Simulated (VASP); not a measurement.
# TaN (Fm-3m) in VASP: a series of runs

TaN is run at these levels: PBEsol; tasks: vibrations by perturbation theory, elastic constants.

All numbers are computed with VASP 6.6.1; they aren't measurements. Logs are shortened: lines on timing, memory, paths and dates and some standing lists are left out, and cuts for length are marked.

**1. The cell of the first run**

Symmetry: Fm-3m, No. 225, cubic system. Conventional cell: a = 4.406 Å, b = 4.406 Å, c = 4.406 Å, α = 90.00°, β = 90.00°, γ = 90.00°. Ta (site symmetry m-3m) has 6 N at 2.20 Å within 2.9 Å. N (site symmetry m-3m) has 6 Ta at 2.20 Å within 2.9 Å.

**2. Vibrations by perturbation theory, PBEsol (10.69 Å³/atom)**

Contents of INCAR:

```
SYSTEM = TaN
PREC = Accurate
ENCUT = 520
EDIFF = 1E-8
ISMEAR = -1
SIGMA = 0.15
LREAL = .FALSE.
LASPH = .TRUE.
NELM = 80
ALGO = Normal
ISIF = 2
LWAVE = .FALSE.
LCHARG = .FALSE.
GGA = PS
IBRION = 8
NSW = 1
```

Contents of KPOINTS:

```
regular mesh
0
G
  16 16 16
  0 0 0
```

Contents of POSCAR:

```
TaN
1.0
    0.0000000000      2.2029144583      2.2029144583
    2.2029144583      0.0000000000      2.2029144583
    2.2029144583      2.2029144583      0.0000000000
Ta N
1 1
Direct
    0.5000000000      0.5000000000      0.5000000000
    0.0000000000      0.0000000000      0.0000000000
```

Potentials or basis: VASP PAW PBE potentials, release 64 (Ta_pv, N).

The run is started by

```
cat potpaw_PBE.64/Ta_pv/POTCAR potpaw_PBE.64/N/POTCAR > POTCAR
mpirun -np 1 vasp_std > vasp.out
```

OUTCAR:

```text
SYSTEM = TaN
   PREC = Accurate
   ENCUT = 520
   EDIFF = 1E-8
   ISMEAR = -1
   LREAL = .FALSE.
   LASPH = .TRUE.
   NELM = 80
   ISIF = 2
   GGA = PS
   IBRION = 8
   NSW = 1

 ion  position               nearest neighbor table
   1  0.500  0.500  0.500-   2 2.20   2 2.20   2 2.20   2 2.20   2 2.20   2 2.20
   2  0.000  0.000  0.000-   1 2.20   1 2.20   1 2.20   1 2.20   1 2.20   1 2.20

  LATTYP: Found a face centered cubic cell.
 ALAT       =     4.4058289166

  Lattice vectors:

 A1 = (   0.0000000000,   2.2029144583,   2.2029144583)
 A2 = (   2.2029144583,   0.0000000000,   2.2029144583)
 A3 = (   2.2029144583,   2.2029144583,   0.0000000000)

Analysis of symmetry for initial positions (statically):
=====================================================================
 Subroutine PRICEL returns:
 Original cell was already a primitive cell.

 Routine SETGRP: Setting up the symmetry group for a
 face centered cubic supercell.

 Subroutine GETGRP returns: Found 48 space group operations
 (whereof 48 operations were pure point group operations)
 out of a pool of 48 trial point group operations.

The static configuration has the point symmetry O_h .

Analysis of symmetry for dynamics (positions and initial velocities):
=====================================================================
 Subroutine PRICEL returns:
 Original cell was already a primitive cell.

 Routine SETGRP: Setting up the symmetry group for a
 face centered cubic supercell.

 Subroutine GETGRP returns: Found 48 space group operations
 (whereof 48 operations were pure point group operations)
 out of a pool of 48 trial point group operations.

The dynamic configuration has the point symmetry O_h .

 Subroutine INISYM returns: Found 48 space group operations
 (whereof 48 operations are pure point group operations),
 and found     1 'primitive' translations

----------------------------------------------------------------------------------------

                                     Primitive cell

  volume of cell :      21.3807

  direct lattice vectors                    reciprocal lattice vectors
     0.000000000  2.202914458  2.202914458    -0.226972045  0.226972045  0.226972045
     2.202914458  0.000000000  2.202914458     0.226972045 -0.226972045  0.226972045
     2.202914458  2.202914458  0.000000000     0.226972045  0.226972045 -0.226972045

  length of vectors
     3.115391504  3.115391504  3.115391504     0.393127114  0.393127114  0.393127114

  position of ions in fractional coordinates (direct lattice)
     0.500000000  0.500000000  0.500000000
     0.000000000  0.000000000  0.000000000

  ion indices of the primitive-cell ions
   primitive index   ion index
                 1           1
                 2           2

----------------------------------------------------------------------------------------

 KPOINTS: regular mesh

Automatic generation of k-mesh.
 Grid dimensions read from file:
 generate k-points for:   16   16   16

 Generating k-lattice:

  Cartesian coordinates                     Fractional coordinates (reciprocal lattice)
    -0.014185753  0.014185753  0.014185753     0.062500000  0.000000000  0.000000000
     0.014185753 -0.014185753  0.014185753     0.000000000  0.062500000  0.000000000
     0.014185753  0.014185753 -0.014185753     0.000000000  0.000000000  0.062500000

  Length of vectors
     0.024570445  0.024570445  0.024570445

  Shift w.r.t. Gamma in fractional coordinates (k-lattice)
     0.000000000  0.000000000  0.000000000

 Subroutine IBZKPT returns following result:
[... 83 lines left out ...]
 maximum number of plane-waves:       588
   NGX = 11   NGY = 11   NGZ = 11

--------------------------------------- Ionic step        1  -------------------------------------------

 number of electron      16.0000003 magnetization

 Free energy of the ion-electron system (eV)
  ---------------------------------------------------
  ext. energy  EPLUGINS =         0.00000000
  ---------------------------------------------------
  free energy    TOTEN  =       -23.23523399 eV

  energy without entropy =      -23.17295947  energy(sigma->0) =      -23.20409673

 E-fermi :   9.3037     XC(G=0): -13.5587

 val. band max:        9.3000583051   @ k =  -0.2500   0.3750   0.1250
 cond. band min:       9.3117358296   @ k =  -0.4375   0.1875   0.0000
 fundamental gap:      0.0116775245
 Fermi energy:         9.3036822531

 k-point     1 :       0.0000    0.0000    0.0000
  band No.  band energies     occupation
      1     -26.3979      2.00000
      2     -26.3979      2.00000
      3     -26.3979      2.00000
      4      -9.4478      2.00000
      5       5.5347      2.00000
      6       5.5347      2.00000
      7       5.5347      2.00000
      8       7.2024      2.00000
      9       7.2024      2.00000
     10       7.2024      2.00000
     11       9.3409      0.87653
     12       9.3409      0.87653
[... 331 lines left out ...]
 k-point    24 :      -0.0625    0.0625    0.0000
  band No.  band energies     occupation
      1     -26.4807      2.00000
      2     -26.4198      2.00000
      3     -26.4001      2.00000
      4      -9.1993      2.00000
      5       4.3174      2.00000
      6       4.6398      2.00000
      7       4.9811      2.00000
      8       7.3765      1.99999
      9       7.6030      1.99998
     10       7.9050      1.99982
     11       9.7588      0.09182
     12      10.6263      0.00030

 [... further k-points ...]

------------------------ aborting loop because EDIFF is reached ----------------------------------------

  FORCE on cell =-STRESS in cart. coord.  units (eV):
  Direction    XX          YY          ZZ          XY          YZ          ZX
  --------------------------------------------------------------------------------------
  -------------------------------------------------------------------------------------
  Total       -0.7787572     -0.7787572     -0.7787572      0.0000000      0.0000000      0.0000000
  in kB      -58.3565689    -58.3565689    -58.3565689      0.0000000      0.0000000      0.0000000
  external PRESSURE =     -58.3565689 kB  Pullay stress =       0.0000000 kB

 VOLUME and BASIS-vectors are now :
 -----------------------------------------------------------------------------
  energy-cutoff  :      520.00
  volume of cell :       21.38
      direct lattice vectors                 reciprocal lattice vectors
     0.000000000  2.202914458  2.202914458    -0.226972045  0.226972045  0.226972045
     2.202914458  0.000000000  2.202914458     0.226972045 -0.226972045  0.226972045
     2.202914458  2.202914458  0.000000000     0.226972045  0.226972045 -0.226972045

 POSITION                                       TOTAL-FORCE (eV/Angst)
 -----------------------------------------------------------------------------------
      2.20291      2.20291      2.20291         0.000000      0.000000      0.000000
      0.00000      0.00000      0.00000        -0.000000     -0.000000      0.000000
 -----------------------------------------------------------------------------------
    total drift:                                0.000000     -0.000000     -0.000000

  FREE ENERGIE OF THE ION-ELECTRON SYSTEM (eV)
  ---------------------------------------------------
  free  energy   TOTEN  =       -23.2352339881 eV

  energy  without entropy=      -23.1729594703  energy(sigma->0) =      -23.20409673

[... ionic steps 2 to 3 ...]

--------------------------------------- Ionic step        4  -------------------------------------------

------------------------ aborting loop because EDIFF is reached ----------------------------------------

[... ionic steps 5 to 6 ...]

--------------------------------------- Ionic step        7  -------------------------------------------

 Free energy of the ion-electron system (eV)
  ---------------------------------------------------
  ---------------------------------------------------
  free energy    TOTEN  =        -0.23309642 eV

  energy without entropy =       -0.23309642

------------------------ aborting loop because EDIFF is reached ----------------------------------------

 INTERNAL STRAIN TENSOR  FOR ION    2  DIRECTION 1   (eV/Angst):
 -----------------------------------------------------------------------------
     0.05339 -0.00000  0.00000
     0.00000 -0.02409 -0.00000
    -0.00000 -0.00000 -0.02409

 INTERNAL STRAIN TENSOR FOR ION    2 for displacements in x,y,z  (eV/Angst):
          X           Y           Z          XY          YZ          ZX
  --------------------------------------------------------------------------------
  x     0.00000     0.00000     0.00000     0.00000     0.00000     0.00000
  y     0.00000     0.00000     0.00000     0.00000     0.00000     0.00000
  z     0.00000     0.00000     0.00000     0.00000     0.00000     0.00000

 SECOND DERIVATIVES (NOT SYMMETRIZED)
 ------------------------------------
               1X          1Y          1Z          2X          2Y          2Z
  1X    -7.101333    0.000000    0.000000    7.101333    0.000000    0.000000
  1Y     0.000000   -7.101333    0.000000    0.000000    7.101333    0.000000
  1Z     0.000000    0.000000   -7.101333    0.000000    0.000000    7.101333
  2X     7.098189    0.000000    0.000000   -7.098189    0.000000    0.000000
  2Y     0.000000    7.098189    0.000000    0.000000   -7.098189    0.000000
  2Z     0.000000    0.000000    7.098189    0.000000    0.000000   -7.098189

 Eigenvectors and eigenvalues of the dynamical matrix
 ----------------------------------------------------

   1 f  =   11.554084 THz    72.596448 2PiTHz  385.402741 cm-1    47.783828 meV
             X         Y         Z           dx          dy          dz
      2.202914  2.202914  2.202914     0.000000    0.022975    0.267059
      0.000000  0.000000  0.000000     0.000000   -0.082578   -0.959861
[... 21 lines left out ...]
   6 f/i=    0.000661 THz     0.004150 2PiTHz    0.022033 cm-1     0.002732 meV
             X         Y         Z           dx          dy          dz
      2.202914  2.202914  2.202914     0.000000    0.137031    0.953611
      0.000000  0.000000  0.000000     0.000000    0.038126    0.265320

--------------------------------------------------------------------------------------------------------

 ELASTIC MODULI CONTR FROM IONIC RELAXATION (kBar)
 Direction    XX          YY          ZZ          XY          YZ          ZX
 --------------------------------------------------------------------------------
 XX           0.0000      0.0000      0.0000      0.0000      0.0000      0.0000
 YY           0.0000      0.0000      0.0000      0.0000      0.0000      0.0000
 ZZ           0.0000      0.0000      0.0000      0.0000      0.0000      0.0000
 XY           0.0000      0.0000      0.0000      0.0000      0.0000      0.0000
 YZ           0.0000      0.0000      0.0000      0.0000      0.0000      0.0000
 ZX           0.0000      0.0000      0.0000      0.0000      0.0000      0.0000
 --------------------------------------------------------------------------------
```

Wall time 2.4 min (1 thread of Intel Xeon 6975P-C (Granite Rapids), shared host); peak memory 0.36 GiB.

Results:

| Property | Result |
| --- | --- |
| Highest phonon frequency at Γ | 385 cm⁻¹ |

Phonon frequencies in cm⁻¹ (negative: imaginary):
| q point | frequencies |
| --- | --- |
| (0.000, 0.000, 0.000) | 0 0 0 385 385 385 |

Caveat: the cell stands under pressure or tension, which shifts response properties; the PAW data sets were made with another functional, which shifts forces and pressure a little; spin-orbit coupling is left out, which moves the levels of the heavy elements.

**3. Elastic constants, PBEsol**

This run uses another cell than the first one, of 10.08 Å³/atom.

Contents of INCAR:

```
SYSTEM = TaN
PREC = Accurate ; ENCUT = 600
EDIFF = 1E-8 ; ISMEAR = -1
SIGMA = 0.15 ; LREAL = .False.
LASPH = .True. ; NELM = 60
ALGO = Normal ; ISIF = 3
LWAVE = .False. ; LCHARG = .True.
GGA = PS ; NBANDS = 15
IBRION = 6 ; NFREE = 2
POTIM = 0.015 ; NSW = 1
```

Contents of KPOINTS:

```
regular mesh
0
Gamma
  16 16 16
  0 0 0
```

Contents of POSCAR:

```
TaN
1.0
    0.0000000000      2.1603515363      2.1603515363
    2.1603515363      0.0000000000      2.1603515363
    2.1603515363      2.1603515363      0.0000000000
Ta N
1 1
Direct
    0.5000000000      0.5000000000      0.5000000000
    0.0000000000      0.0000000000      0.0000000000
```

Potentials or basis: VASP PAW PBE potentials, release 64 (Ta_pv, N).

The run is started by

```
cat potpaw_PBE.64/Ta_pv/POTCAR potpaw_PBE.64/N/POTCAR > POTCAR
mpirun -np 1 vasp_std > vasp.out
```

Wall time 15 min (1 thread of Intel Xeon 6975P-C (Granite Rapids), shared host); peak memory 0.75 GiB.

Results (log left out):

* Elastic constants C11, C12, C44: 934, 174, 65 GPa
* Voigt bulk modulus: 427 GPa
* Highest phonon frequency at Γ: 461 cm⁻¹

Phonon frequencies in cm⁻¹ (negative: imaginary):
```tsv
q point	frequencies
(0.000, 0.000, 0.000)	0 0 0 461 461 461
```

Elastic tensor in Voigt notation (GPa, in the Cartesian axes of the cell as first typed):
```
934 174 174   0   0   0
174 934 174   0   0   0
174 174 934   0   0   0
  0   0   0  65   0   0
  0   0   0   0  65   0
  0   0   0   0   0  65
```

Clamped-ion elastic tensor (GPa):
```
934 174 174   0   0   0
174 934 174   0   0   0
174 174 934   0   0   0
  0   0   0  65   0   0
  0   0   0   0  65   0
  0   0   0   0   0  65
```

Pressure term: the cell is under a pressure of 16.1 GPa, the mean of the first three numbers on the first "in kB" line of OUTCAR. That line isn't among those quoted here. VASP's IBRION = 6 tables leave the pressure out of the nine constants of the upper-left block (C11, C12, …, C33). This is a convention, and it matters only for a stressed cell: the moduli and the test of stability need the slopes of stress against strain, which include it. So 16.1 GPa was added to those nine, and the others, such as C44, are unchanged. That makes C11 934 GPa in place of 918, and the Voigt bulk modulus 427 GPa in place of 411.

Caveat: the cell is under stress, which shifts elastic constants; the PAW data sets were made with another functional, which shifts forces and pressure a little; spin-orbit coupling is left out, which moves the levels of the heavy elements.

[end of part 1 of 2]

A second look at the settings:

The output of one of the VASP runs behind these results (TaN, PBEsol, 16×16×16 mesh) holds a warning:

```
Your highest band is occupied at some k-points! Unless you are
performing a calculation for an insulator or semiconductor, without
unoccupied bands, you have included TOO FEW BANDS!! Please increase
the parameter NBANDS in file INCAR to ensure that the highest band
is unoccupied at all k-points. It is always recommended to include
a few unoccupied bands to accelerate the convergence of
molecular-dynamics runs (even for insulators or semiconductors),
since the presence of unoccupied bands improves wavefunction
prediction and helps to suppress 'band-crossings'.
```

With 12 bands the highest one wasn't always empty. A run without an empty band can't tell whether further states should be occupied, and if they should, its results are off.

So the calculation was run again with this line in the INCAR, and nothing else changed:

```
NBANDS = 18
```

The warning no longer appears.

|  | first run | second run |
| --- | --- | --- |
| lowest mode of the calculated cell (cm⁻¹) | 0 | 0 |
| highest mode of the calculated cell (cm⁻¹) | 385 | 385 |

Here the values hardly move, which could only be known by checking.

Both runs used VASP 6.6.1, the later one in a build with local bug fixes. The second took 188 s on one core of an Intel Xeon 6975P-C, on a shared host.
